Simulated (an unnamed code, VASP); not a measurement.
# Cross-check of Pm2O3 between VASP and the unnamed code, part 2 of 3

Aim: how closely do two programs agree when they are given the same cell, functional and k mesh? The cell is taken from a series of runs on this material, whose earlier steps may have relaxed, scaled, displaced or heated it; both programs get it as it stands.

VASP 6.6.1 and the unnamed code.

So far: The starting structure; VASP: zone-centre phonons, PBEsol.

**2. VASP: zone-centre phonons, PBEsol (continued)**

Level of this step: PBEsol, no spin polarisation; plane waves and PAW (Pm, O) (VASP).

OUTCAR, selected parts (step 2):

```text
ion  position               nearest neighbor table
   1  0.667  0.333  0.252-   3 2.27   3 2.27   3 2.27   5 2.34   4 2.62   4 2.62   4 2.62
   2  0.333  0.667  0.748-   5 2.27   5 2.27   5 2.27   3 2.34   4 2.62   4 2.62   4 2.62
   3  0.333  0.667  0.145-   1 2.27   1 2.27   1 2.27   2 2.34
   4  0.000  0.000  0.500-   1 2.62   2 2.62   2 2.62   1 2.62   1 2.62   2 2.62
   5  0.667  0.333  0.855-   2 2.27   2 2.27   2 2.27   1 2.34

  LATTYP: Found a hexagonal cell.
 ALAT       =     3.7741560143
 C/A-ratio  =     1.5627739022

 Subroutine GETGRP returns: Found 12 space group operations
 (whereof 12 operations were pure point group operations)

The static configuration has the point symmetry D_3d.

 Found     24 irreducible k-points:

   k-points           NKPTS =     24   k-points in BZ     NKDIM =     24   number of bands    NBANDS=     30

   dimension x,y,z NGX =    30 NGY =   30 NGZ =   48
   dimension x,y,z NGXF=    60 NGYF=   60 NGZF=   96

   ENCUT  =  600.0 eV  44.10 Ry    6.64 a.u.   7.54  7.54 11.78*2*pi/ulx,y,z

   NELECT =      48.0000    total number of electrons

 k-points in reciprocal lattice and weights: Automatic mesh
   0.00000000  0.00000000  0.00000000       0.007
   0.16666667 -0.00000000  0.00000000       0.042
   0.33333333 -0.00000000  0.00000000       0.042
   0.50000000  0.00000000  0.00000000       0.021
   0.16666667  0.16666667  0.00000000       0.042
   0.33333333  0.16666667  0.00000000       0.083
   0.33333333  0.33333333  0.00000000       0.014
   0.00000000  0.00000000  0.25000000       0.014
   0.16666667 -0.00000000  0.25000000       0.042
[...]
0.33333333  0.16666667  0.50000000       0.083
   0.33333333  0.33333333  0.50000000       0.014

 average (electrostatic) potential at core
       1 -76.8379       2 -76.8379       3 -68.8218       4 -68.3349       5 -68.8218

  Total       -4.8396203     -4.8396203     -3.7313819     -0.0000000      0.0000000      0.0000000
  in kB     -106.5701409   -106.5701410    -82.1663431     -0.0000001      0.0000000      0.0000000
  external PRESSURE =     -98.4355416 kB  Pullay stress =       0.0000000 kB

  energy-cutoff  :      600.00
  volume of cell :       72.76
      direct lattice vectors                 reciprocal lattice vectors
     3.774156014  0.000000000  0.000000000     0.264959900  0.152974669  0.000000000
    -1.887078005  3.268514988  0.000000000     0.000000000  0.305949339  0.000000000
     0.000000000  0.000000000  5.898152522     0.000000000  0.000000000  0.169544615

 POSITION                                       TOTAL-FORCE (eV/Angst)
 -----------------------------------------------------------------------------------
[...]
ion    5
    1     4.51351     0.00000     0.00000
    2     0.00000     4.51351     0.00000
    3    -0.00000    -0.00000     2.21761

 Eigenvectors and eigenvalues of the dynamical matrix
 ----------------------------------------------------

   1 f  =   11.913471 THz    74.854543 2PiTHz  397.390604 cm-1    49.270133 meV
             X         Y         Z           dx          dy          dz
      1.887078  1.089505  1.487422    -0.041730   -0.072233   -0.000000
      0.000000  2.179010  4.410731     0.041730    0.072233   -0.000000
      0.000000  2.179010  0.856229     0.351251    0.608000   -0.000000
      0.000000  0.000000  2.949076     0.000000    0.000000    0.000000
      1.887078  1.089505  5.041923    -0.351251   -0.608000   -0.000000

   2 f  =   11.913471 THz    74.854543 2PiTHz  397.390604 cm-1    49.270133 meV
             X         Y         Z           dx          dy          dz
      1.887078  1.089505  1.487422    -0.072233    0.041730   -0.000000
      0.000000  2.179010  4.410731     0.072233   -0.041730   -0.000000
      0.000000  2.179010  0.856229     0.608000   -0.351251    0.000000
      0.000000  0.000000  2.949076     0.000000    0.000000   -0.000000
      1.887078  1.089505  5.041923    -0.608000    0.351251   -0.000000

   3 f  =   11.805585 THz    74.176676 2PiTHz  393.791916 cm-1    48.823953 meV
             X         Y         Z           dx          dy          dz
      1.887078  1.089505  1.487422     0.000000   -0.000000   -0.101785
      0.000000  2.179010  4.410731    -0.000000    0.000000    0.101785
      0.000000  2.179010  0.856229    -0.000000    0.000000    0.699743
      0.000000  0.000000  2.949076     0.000000   -0.000000   -0.000000
      1.887078  1.089505  5.041923     0.000000   -0.000000   -0.699743

   4 f  =   11.460539 THz    72.008689 2PiTHz  382.282425 cm-1    47.396959 meV
             X         Y         Z           dx          dy          dz
      1.887078  1.089505  1.487422    -0.000000    0.000000    0.087174
      0.000000  2.179010  4.410731     0.000000   -0.000000    0.087174
      0.000000  2.179010  0.856229     0.000000   -0.000000   -0.565602
      0.000000  0.000000  2.949076    -0.000000    0.000000    0.587358
      1.887078  1.089505  5.041923    -0.000000    0.000000   -0.565602

   5 f  =   10.712584 THz    67.309152 2PiTHz  357.333345 cm-1    44.303668 meV
             X         Y         Z           dx          dy          dz
      1.887078  1.089505  1.487422     0.082373    0.142583   -0.000000
      0.000000  2.179010  4.410731     0.082373    0.142583   -0.000000
      0.000000  2.179010  0.856229    -0.326989   -0.566003    0.000000
      0.000000  0.000000  2.949076     0.151074    0.261502   -0.000000
      1.887078  1.089505  5.041923    -0.326989   -0.566003    0.000000

   6 f  =   10.712584 THz    67.309152 2PiTHz  357.333345 cm-1    44.303668 meV
             X         Y         Z           dx          dy          dz
      1.887078  1.089505  1.487422     0.142583   -0.082373   -0.000000
      0.000000  2.179010  4.410731     0.142583   -0.082373   -0.000000
      0.000000  2.179010  0.856229    -0.566003    0.326989   -0.000000
      0.000000  0.000000  2.949076     0.261502   -0.151074    0.000000
      1.887078  1.089505  5.041923    -0.566003    0.326989   -0.000000

   7 f  =    5.493486 THz    34.516591 2PiTHz  183.242969 cm-1    22.719222 meV
             X         Y         Z           dx          dy          dz
      1.887078  1.089505  1.487422     0.000000    0.000000   -0.246295
      0.000000  2.179010  4.410731     0.000000    0.000000   -0.246295
      0.000000  2.179010  0.856229    -0.000000   -0.000000    0.367229
      0.000000  0.000000  2.949076    -0.000000   -0.000000    0.780361
      1.887078  1.089505  5.041923    -0.000000   -0.000000    0.367229

   8 f  =    5.432255 THz    34.131862 2PiTHz  181.200510 cm-1    22.465990 meV
             X         Y         Z           dx          dy          dz
      1.887078  1.089505  1.487422    -0.100139   -0.173336   -0.000000
      0.000000  2.179010  4.410731    -0.100139   -0.173336   -0.000000
      0.000000  2.179010  0.856229     0.082295    0.142448    0.000000
      0.000000  0.000000  2.949076     0.465443    0.805660    0.000000
      1.887078  1.089505  5.041923     0.082295    0.142448    0.000000

   9 f  =    5.432255 THz    34.131862 2PiTHz  181.200509 cm-1    22.465990 meV
             X         Y         Z           dx          dy          dz
      1.887078  1.089505  1.487422    -0.173336    0.100139    0.000000
      0.000000  2.179010  4.410731    -0.173336    0.100139   -0.000000
      0.000000  2.179010  0.856229     0.142448   -0.082295    0.000000
      0.000000  0.000000  2.949076     0.805660   -0.465443    0.000000
      1.887078  1.089505  5.041923     0.142448   -0.082295    0.000000

  10 f  =    4.942771 THz    31.056349 2PiTHz  164.873109 cm-1    20.441651 meV
             X         Y         Z           dx          dy          dz
      1.887078  1.089505  1.487422     0.000000   -0.000000    0.699743
      0.000000  2.179010  4.410731     0.000000   -0.000000   -0.699743
      0.000000  2.179010  0.856229    -0.000000    0.000000    0.101785
      0.000000  0.000000  2.949076    -0.000000    0.000000   -0.000000
      1.887078  1.089505  5.041923    -0.000000    0.000000   -0.101785

  11 f  =    2.875946 THz    18.070100 2PiTHz   95.931226 cm-1    11.893951 meV
             X         Y         Z           dx          dy          dz
      1.887078  1.089505  1.487422    -0.351251   -0.608000   -0.000000
      0.000000  2.179010  4.410731     0.351251    0.608000    0.000000
      0.000000  2.179010  0.856229    -0.041730   -0.072233    0.000000
      0.000000  0.000000  2.949076     0.000000   -0.000000    0.000000
      1.887078  1.089505  5.041923     0.041730    0.072233    0.000000

  12 f  =    2.875946 THz    18.070100 2PiTHz   95.931226 cm-1    11.893951 meV
             X         Y         Z           dx          dy          dz
      1.887078  1.089505  1.487422     0.608000   -0.351251   -0.000000
      0.000000  2.179010  4.410731    -0.608000    0.351251   -0.000000
      0.000000  2.179010  0.856229     0.072233   -0.041730   -0.000000
      0.000000  0.000000  2.949076    -0.000000   -0.000000   -0.000000
      1.887078  1.089505  5.041923    -0.072233    0.041730   -0.000000

  13 f/i=    0.046663 THz     0.293193 2PiTHz    1.556515 cm-1     0.192983 meV
             X         Y         Z           dx          dy          dz
      1.887078  1.089505  1.487422    -0.000000    0.000000   -0.657069
      0.000000  2.179010  4.410731    -0.000000    0.000000   -0.657069
      0.000000  2.179010  0.856229    -0.000000    0.000000   -0.212691
      0.000000  0.000000  2.949076    -0.000000    0.000000   -0.214584
      1.887078  1.089505  5.041923    -0.000000    0.000000   -0.212691

  14 f/i=    0.057008 THz     0.358192 2PiTHz    1.901585 cm-1     0.235766 meV
             X         Y         Z           dx          dy          dz
      1.887078  1.089505  1.487422     0.570785   -0.327134   -0.000000
      0.000000  2.179010  4.410731     0.570785   -0.327134   -0.000000
      0.000000  2.179010  0.856229     0.185381   -0.106247   -0.000000
      0.000000  0.000000  2.949076     0.180052   -0.103193   -0.000000
      1.887078  1.089505  5.041923     0.185381   -0.106247   -0.000000

  15 f/i=    0.057008 THz     0.358192 2PiTHz    1.901585 cm-1     0.235766 meV
             X         Y         Z           dx          dy          dz
      1.887078  1.089505  1.487422     0.327134    0.570785   -0.000000
      0.000000  2.179010  4.410731     0.327134    0.570785   -0.000000
      0.000000  2.179010  0.856229     0.106247    0.185381   -0.000000
      0.000000  0.000000  2.949076     0.103193    0.180052   -0.000000
      1.887078  1.089505  5.041923     0.106247    0.185381   -0.000000

 MACROSCOPIC STATIC DIELECTRIC TENSOR IONIC CONTRIBUTION
 ------------------------------------------------------
          45.160893     0.000000    -0.000000
           0.000000    45.160893     0.000000
          -0.000000     0.000000    13.928947
 ------------------------------------------------------

 ELASTIC MODULI CONTR FROM IONIC RELAXATION (kBar)
 Direction    XX          YY          ZZ          XY          YZ          ZX
 --------------------------------------------------------------------------------
 XX        -246.6792     16.1320   -128.4243     -0.0000    153.3044      0.0000
 YY          16.1320   -246.6792   -128.4243     -0.0000   -153.3044     -0.0000
 ZZ        -128.4243   -128.4243   -162.7214     -0.0000      0.0000     -0.0000
 XY          -0.0000     -0.0000     -0.0000   -131.4056     -0.0000     77.1114
 YZ         153.3044   -153.3044      0.0000     -0.0000   -426.5716     -0.0000
 ZX           0.0000     -0.0000     -0.0000     77.1114     -0.0000    -95.1912
 --------------------------------------------------------------------------------

 PIEZOELECTRIC TENSOR IONIC CONTR  for field in x, y, z        (C/m^2)
          XX          YY          ZZ          XY          YZ          ZX
  --------------------------------------------------------------------------------
  x     0.00000    -0.00000     0.00000    -0.00000     0.00000    -0.00000
  y     0.00000    -0.00000    -0.00000     0.00000    -0.00000    -0.00000
  z     0.00000     0.00000     0.00000     0.00000     0.00000    -0.00000
```

This run has no spin polarisation, so a moment on Pm, if there is one, isn't seen. Without U or exact exchange, f electrons of an open shell come out too delocalised. Oxides and halides of Pm are often magnetic insulators, and a metal at this level, without U or exact exchange, may be an artefact.

**Going back: unlike treatment of the 4f shell**

The data set Pm of VASP's phonon run of Pm2O3 at PBEsol treats the 4f electrons as valence electrons, while the unnamed code's file freezes them in the core, as in the trivalent ion. Those are two models of the element, so the comparison doesn't test the programs.

The rerun takes the data set Pm_3, which freezes the 4f shell too. Changes to INCAR:

```diff
-KPAR = 2
+KPAR = 4
```

KPAR shares the k points among the ranks. Before and after:

| run | data sets | gap (eV) | Born charge xx of the first O (e) | Born charge zz of the first O (e) |
| --- | --- | --- | --- | --- |
| first run | Pm, O | 0.000 | 4.514 | 2.218 |
| the same again | Pm, O | 0.000 | 4.562 | 2.253 |
| rerun | Pm_3, O | 3.852 | -2.703 | -2.453 |

The modes in cm⁻¹, with imaginary ones negative and each column sorted, so that a row need not be the same vibration throughout:

| no. | first run | the same again | rerun |
| --- | --- | --- | --- |
| 1 | -1.9 | -0.3 | -0.3 |
| 2 | -1.9 | -0.2 | 0.0 |
| 3 | -1.6 | -0.2 | 0.0 |
| 4 | 95.9 | 96.2 | 108.8 |
| 5 | 95.9 | 96.2 | 108.8 |
| 6 | 164.9 | 164.8 | 203.6 |
| 7 | 181.2 | 181.0 | 215.5 |
| 8 | 181.2 | 182.3 | 215.5 |
| 9 | 183.2 | 182.3 | 240.7 |
| 10 | 357.3 | 356.8 | 440.7 |
| 11 | 357.3 | 356.8 | 440.7 |
| 12 | 382.3 | 378.3 | 444.4 |
| 13 | 393.8 | 390.9 | 468.6 |
| 14 | 397.4 | 395.8 | 481.4 |
| 15 | 397.4 | 395.8 | 481.4 |

The first run was on 2 MPI ranks of Intel Xeon Platinum 8559C (Emerald Rapids), shared host. The new runs used another build of VASP 6.6.1, on 4 MPI ranks of AMD EPYC (Zen 3) in a virtual machine, shared host.

Row by row, the first run and the rerun differ most at no. 11 (357.3 against 440.7 cm⁻¹), no. 14 (397.4 against 481.4 cm⁻¹) and no. 15 (397.4 against 481.4 cm⁻¹). The gap goes from 0.000 to 3.852 eV, the Born charge xx of the first O goes from 4.514 to -2.703 e and the Born charge zz of the first O goes from 2.218 to -2.453 e. The rerun's values are the ones to compare with the unnamed code's.

(Continued in part 3 of 3.)

[Lines on the potential files, build, host, timing and source positions are cut from VASP's logs without a mark.]

[Logs are printed without paths, hosts, clocks, repeated set-up lines and the standing remarks that a program may print on its own settings, such as how far it seeks lower states.]

[Hosts, paths, dates, database ids (printed as entryN), source tags and the programs' standing remarks are cut or masked in the printed files.]

[VASP runs that did not converge can be left out without a line of their own.]
